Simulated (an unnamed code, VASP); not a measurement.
# Cross-check of Te2Pt between VASP and the unnamed code, part 2 of 2

One calculation is typed for both programs; each brings its own data sets. How far apart do they land? The cell is taken from a series of runs on this material, whose earlier steps may have relaxed, scaled, displaced or heated it; both programs get it as it stands.

VASP 6.6.1 and the unnamed code.

So far: The structure; VASP: zone-centre phonons, PBE.

### 3. The unnamed code: zone-centre phonons, PBE

Level of this step: the unnamed code beside VASP: Kohn-Sham DFT, plane waves, PBE (unnamed code).

The unnamed code runs on its PAW soft_1 files.

The same cell, functional, mesh and smearing now go to the unnamed code, which takes its cutoff from its data sets.

input.yaml reads:

```yaml
crystal:
  lattice:
    - [3.9816489193, 0.0, 0.0]
    - [-1.9908244597, 3.3805971697, 0.0]
    - [0.0, 0.0, 31.0]
  atoms:
    - { symbol: Pt, position: [0.3306797994, 0.6613595987, 0.3225806452] }
    - { symbol: Te, position: [0.6679934336, 0.3359868673, 0.3718007882] }
    - { symbol: Te, position: [0.6679934336, 0.3359868673, 0.2733605022] }
  periodic: [true, true, false]
kpoints:
  mp_grid: { grid: [12, 12, 1] }
hamiltonian:
  xc: pbe
  pseudopotentials: { kind: paw, paw: { folder: soft_1 } }
scf:
  occupations: { method: methfessel_paxton, width: 0.2 }
output:
  eigenvalues: true
phonons:
  method: dfpt
```

The run is started by

```bash
$ dft run input.yaml --threads 4 --pin off --max-ram 16384MiB --backend cpu --events-out ev --progress --plain --runs-dir out
```

Numbers of over 12 decimals in the logs are rounded to 6 here.

The log of the run:

```text
Warning: crystal.symmetry: narrowed to the stabiliser of the run's FFT grids — unitary ops 4 → 2. A phonons.method: dfpt run fills in the rows of the dynamical matrix that it does not solve by its symmetry operations, which is exact only for operations that map its FFT grids onto themselves: filled in by any other, the frequencies could depend on the order in which like atoms are typed, or, by more than the grids' own error, on where the crystal sits among the grids' points. Excluded: 2 operations. The run can therefore solve more perturbations, solve them on more k-points, or both, and cost more. [rest of the remark cut]
Engine: dft, aarch64-unknown-linux-gnu
Pseudopotentials: kind: paw
Pseudopotential: Pt, paw, valence charge 18, recommended cutoff 420 eV (normal), soft_1/Pt.paw
Pseudopotential: Te, paw, valence charge 16, recommended cutoff 420 eV (normal), soft_1/Te.paw
Functional definition: PBE
  parameter kappa = 0.804
  parameter beta = 0.066725
  exchange = pbe_x(kappa = kappa, mu = beta*pi^2/3)
  correlation = pbe_c(beta = beta)
Crystal: 3 atoms, lattice volume = 417.271 Å³
Basis set: ecut = 420 eV, 8259 PW (Γ), exchange–correlation on 54×54×432 points (8 copies of the dense FFT grid, shifted against one another)
Bands: 30, of which v1, the nominal top of the filled ones, is band 25 counted from 1 (24 counted from 0)
Symmetry: 4 space group operations
k-points: 43 of 144 (irreducible under 2 space group operations, time reversal used)
Non-local potential: Pt, projectors of the file, l = 0: 3, l = 1: 2, l = 2: 2, l = 3: 1
Non-local potential: Te, projectors of the file, l = 0: 2, l = 1: 2, l = 2: 2, l = 3: 1
PAW form: soft (Blöchl's): semilocal exchange-correlation on the pseudo side does not see the compensation charge
PAW one-centre angular grid: Pt, 590 points (default); XC on 64 Gauss nodes
PAW one-centre angular grid: Te, 590 points (default); XC on 64 Gauss nodes
Initial density: superposition of atomic densities (neutral atoms: chi_scale 0, normalization atom)
Initial wavefunctions: pseudopotential atomic-orbital guess
Functional: x = pbe(κ = 0.804, μ = 0.219515), c = pbe(β = 0.066725)
iter 1 solved again at ethr=2.47e-3 eV; its pass at ethr=3.10e-3 eV (dr2=1.24e0 eV) is discarded
SCF iter   1: F=—  HF=-26485.289598 eV  |F-HF|=—  |Δ(HF+E_count)|=         —  Δρ=1.90e-2  dr2=1.25e0  ethr=2.47e-3  ⟨swp⟩=1.6  Hψ=10478  notcnv=0
preconditioner: auto → LDOS  [metal: Δε(μ)=0.014 eV  Ē_g=7.978 eV  σ=0.200 eV  W_gap=0.06  n_scr=48 (ndim 8)  ℏωp=8.5 eV  f_vac=0.767  D(μ)=2.49/eV (n_scr^D=10)  β→1.0]
SCF iter   2: F=—  HF=-26485.072013 eV  |F-HF|=—  |Δ(HF+E_count)|=   2.18e-1  S|Δr|=    0.00e0  Δρ=7.76e-3  dr2=2.38e-1  ethr=2.47e-3  ⟨swp⟩=3.7  Hψ=3280  notcnv=0
SCF iter   3: F=—  HF=-26485.006027 eV  |F-HF|=—  |Δ(HF+E_count)|=   6.60e-2  S|Δr|=    0.00e0  Δρ=2.10e-3  dr2=2.62e-2  ethr=4.75e-4  ⟨swp⟩=3.0  Hψ=3346  notcnv=0  defer=2
SCF iter   4: F=—  HF=-26484.999578 eV  |F-HF|=—  |Δ(HF+E_count)|=   6.45e-3  S|Δr|=    0.00e0  Δρ=5.04e-4  dr2=1.26e-3  ethr=5.24e-5  ⟨swp⟩=3.0  Hψ=2687  notcnv=0  defer=2
SCF iter   5: F=—  HF=-26484.999479 eV  |F-HF|=—  |Δ(HF+E_count)|=   9.84e-5  S|Δr|=    0.00e0  Δρ=1.19e-4  dr2=1.76e-4  ethr=2.53e-6  ⟨swp⟩=3.0  Hψ=2780  notcnv=0  defer=2
SCF iter   6: F=—  HF=-26484.999520 eV  |F-HF|=—  |Δ(HF+E_count)|=   4.09e-5  S|Δr|=    0.00e0  Δρ=3.47e-5  dr2=1.32e-5  ethr=3.52e-7  ⟨swp⟩=3.0  Hψ=2177  notcnv=0  defer=2
SCF iter   7: F=—  HF=-26484.999508 eV  |F-HF|=—  |Δ(HF+E_count)|=   1.23e-5  S|Δr|=    0.00e0  Δρ=1.27e-5  dr2=2.26e-6  ethr=2.65e-8  ⟨swp⟩=3.2  Hψ=2720  notcnv=0  defer=2
SCF iter   8: F=—  HF=-26484.999620 eV  |F-HF|=—  |Δ(HF+E_count)|=   1.12e-4  S|Δr|=    0.00e0  Δρ=3.58e-6  dr2=1.29e-7  ethr=4.53e-9  ⟨swp⟩=3.9  Hψ=2830  notcnv=0  defer=2
SCF iter   9: F=—  HF=-26484.999620 eV  |F-HF|=—  |Δ(HF+E_count)|=   1.26e-7  S|Δr|=    0.00e0  Δρ=9.14e-7  dr2=3.86e-9  ethr=2.59e-10  ⟨swp⟩=3.7  Hψ=2704  notcnv=0  defer=2
SCF iter  10: F=—  HF=-26484.999620 eV  |F-HF|=—  |Δ(HF+E_count)|=   1.64e-8  S|Δr|=    0.00e0  Δρ=2.75e-7  dr2=4.23e-10  ethr=7.71e-12  ⟨swp⟩=3.5  Hψ=3001  notcnv=0  defer=2
SCF iter  11: F=—  HF=-26484.999620 eV  |F-HF|=—  |Δ(HF+E_count)|=   2.05e-9  S|Δr|=    0.00e0  Δρ=8.94e-8  dr2=5.10e-11  ethr=1.00e-12  ⟨swp⟩=3.0  Hψ=2675  notcnv=0  defer=2
SCF iter  12: F=-26484.999620 eV  HF=-26484.999620 eV  |F-HF|=2.11e-10  |Δ(HF+E_count)|=  6.18e-10  S|Δr|=    0.00e0  Δρ=3.58e-8  dr2=9.48e-12  ethr=1.00e-12  ⟨swp⟩=15.9  Hψ=9816  notcnv=0
SCF 1 converged in 12 iterations: F = -26484.999620 eV  dr2 = 9.48e-12
  greatest PAW one-centre occupation: 1.000 electrons in one spin orbital (limit 2), on the Pt atom at site 0 (counted from 0), in its partial waves of l = 0
DFPT response loops at Γ: preconditioner auto → none (partly filled bands, converged f_vac=0.769); β = 0.50; Broyden in place of MSR1
SCF converged after 12 iterations
Stability not checked: this state was not tested for a lower state beside it, because cold or Methfessel-Paxton smearing, or corrected tetrahedra, fill the levels in a way that the test cannot read (fill_not_monotonic; see scf.lower_state_search)
Free energy (F): -26484.999620 eV
Harris-Foulkes:  -26484.999620 eV  (|F-HF|=2.11e-10)
Internal energy: -26484.993544 eV  (E = F + TS)
E sigma→0 (E₀):  -26484.998101 eV
Entropy (-TS):   -0.006076 eV (-2.025 meV/atom)
Fermi energy:    -4.022326 eV
Step filling:    the computed levels leave a gap of 0.0084 eV = 0.0 smearing widths at the electron count; against every level under it full and every level over it empty, smearing changes F+E_penalty+E_count by -1.613 meV and its σ→0 estimate by -0.094 meV
--- Per-component energies (eV) ---
  E_band       = -1584.167681
  E_kinetic    = 940.431163
  E_local      = -110052.412913  (includes V_loc(G=0)·N_el)
  E_nonlocal   = 333.786158
  E_hartree    = 54387.074064
  E_xc         = -476.441619
  E_vxc        = -473.970733  (∫ρ·V_xc dr)
  E_paw        = -18824.529898  (= ΣΔE_a)
  E_vpaw       = -1106.150814  (= ΣTr[D̂ρ^β])
  E_aug_tail   = 0.001273  (compensation charges beyond the density's cutoff)
  E_ewald      = 47207.098229
  E_smearing   = -0.006076  (= −TS)
  E_closure    = 0.000000  (closes the sum)
  Σ components = -26484.999620   (vs F -26484.999620, Δ=0.00e0)
--- Band table (eV; the first three rows and the last of 43) ---
  k-point 0: bands = [... 21 lower, -6.6856, -5.1655, -3.3915, -3.2474, -3.2407, -3.2157, -1.7330 (-1.7330°), -0.5181, ... 1 higher]
  k-point 1: bands = [... 21 lower, -6.7413, -5.0866, -3.7015, -3.5833, -3.5818, -3.2076, -1.2665 (-1.2665°), -0.4243, ... 1 higher]
  k-point 2: bands = [... 21 lower, -6.9152, -5.0434, -4.4687, -4.0876, -4.0522, -3.1243, -0.7157 (-0.7158°), -0.2021, ... 1 higher]
  k-point 42: bands = [... 21 lower, -7.4996, -6.8644, -6.5744, -5.4125, -3.9174, -2.8205, -0.8071, 0.6776, ... 1 higher]
  ° read free of the cell's end (the report's vacuum.weakly_bound_levels)
--- Phonons (Γ-DFPT): 9 representative perturbations + reference, on 43 of 144 k-points (Σ response iterations 43) ---
  ASR residual: 1.348e-4 → 0.000e0 eV/Å²; symmetrization residual: 2.996e-5 eV/Å²
  The last average, over the group as it would stand without the narrowing to the FFT grids, took up to 1.120e-5 eV/Å² of the zone centre's force constants
  ASR residual per site (eV/Å²): 1.35e-4 1.50e-5 3.10e-5
  Γ frequencies (cm⁻¹): 0.00 0.00 0.00 86.73 87.53 110.18 110.89 115.38 153.24
  non-analytic LO–TO correction: not included (Born effective charges unavailable; polar crystals: no LO–TO splitting at Γ)
```

Elapsed: 3.3 min, on 4 threads of Arm Neoverse V1, shared host; peak memory 2 GiB.

### 4. Side by side

Known differences besides the potentials themselves: the unnamed code cuts the interaction across the vacuum, VASP repeats the sheet with a dipole correction (LDIPOL); the data sets hold 50 valence electrons in the unnamed code (on its PAW soft_1 files) and 22 in VASP; the cutoff is 420 eV in the unnamed code and 500 eV in VASP. Total energies have different zeros and are not compared.

Compared:

```csv
quantity,unnamed code,VASP,difference
optical mode 1 (cm⁻¹),86.7,86.6,+0.11 %
optical mode 2 (cm⁻¹),87.5,87.5,-0.01 %
optical mode 3 (cm⁻¹),110.2,110.3,-0.15 %
optical mode 4 (cm⁻¹),110.9,111.1,-0.17 %
optical mode 5 (cm⁻¹),115.4,115.3,+0.07 %
optical mode 6 (cm⁻¹),153.2,154.0,-0.48 %
```

Modes are paired by rising frequency, not by their patterns, so a pair may set unlike modes beside each other; they are those without the splitting of longitudinal modes. Where the cell holds vacuum, a pressure given here is an average over it and none of the material.

### 5. Results

```json
{"r.m.s. difference of the optical zone-centre modes, each program's sorted by frequency (zone-centre phonons, PBE)": "0.32 cm⁻¹"}
```

**Reading.** The r.m.s. difference of the optical zone-centre modes, each program's sorted by frequency is 0.32 cm⁻¹ (zone-centre phonons, PBE). The data sets hold unlike numbers of valence electrons (50 in the unnamed code and 22 in VASP), so part of the differences may come from the potentials. What causes the difference of the zone-centre phonons, PBE pair stays open here. 1 further pair of this series is not shown here. How closely two codes agree says nothing of how well the functional describes the real material.

### Rerun: the dipole correction in a response run

The run discussed here is shown in an earlier part, not in this one.

The input of VASP's phonon run of Te2Pt at PBE with ENCUT = 500 combines linear response (IBRION = 8) with the dipole correction (LDIPOL). VASP doesn't warn of that, but in this version the combination can spoil the modes that move atoms along the normal. The modes show it: a free slab can be moved in any direction at no cost, so three of them must be zero, yet only two lie within 10 cm⁻¹ of zero.

The rerun leaves the dipole correction out. Changes to INCAR:

```diff
-LDIPOL = .TRUE.
-IDIPOL = 3
-DIPOL = 0.5 0.5 0.323
-LVHAR = .TRUE.
-KPAR = 2
+KPAR = 8
```

KPAR shares the k points among the ranks. Before and after:

| run | LDIPOL |
| --- | --- |
| first run | on |
| rerun | off |
| finite displacements | on |

The modes in cm⁻¹, with imaginary ones negative and each column sorted, so that a row need not be the same vibration throughout:

| no. | first run | rerun | finite displacements | unnamed code, unchanged |
| --- | --- | --- | --- | --- |
| 1 | -13.9 | 0.0 | -0.1 | 0.0 |
| 2 | 0.0 | 0.0 | 0.0 | 0.0 |
| 3 | 0.0 | 0.0 | 0.0 | 0.0 |
| 4 | 86.6 | 86.6 | 86.6 | 86.7 |
| 5 | 87.5 | 87.5 | 87.4 | 87.5 |
| 6 | 110.3 | 110.3 | 110.4 | 110.2 |
| 7 | 111.1 | 111.1 | 111.2 | 110.9 |
| 8 | 115.3 | 115.0 | 115.0 | 115.4 |
| 9 | 154.0 | 154.0 | 154.0 | 153.2 |

Finite displacements (IBRION = 6) are an independent check, and do work with the dipole correction. Row by row, the rerun and that check differ by at most 0.2 cm⁻¹. The first run was on 2 MPI ranks of AMD EPYC 9R45 (Zen 5), shared host. The new runs used another build of VASP 6.6.1, on 8 MPI ranks of AMD EPYC (Zen 4) in a virtual machine, shared host.

Row by row, the first run and the rerun differ most at no. 1 (-13.9 against 0.0 cm⁻¹). Row by row, the rerun and the unnamed code differ by at most 0.8 cm⁻¹. The new values replace the first ones. The other numbers above are still those of the first settings.

[Lines on the potential files, build, host, timing and source positions are cut from VASP's logs without a mark.]

[Logs are printed without paths, hosts, clocks, repeated set-up lines and the standing remarks that a program may print on its own settings, such as how far it seeks lower states.]

[Hosts, paths, dates, database ids (printed as entryN), source tags and the programs' standing remarks are cut or masked in the printed files.]

[VASP runs that did not converge can be left out without a line of their own.]
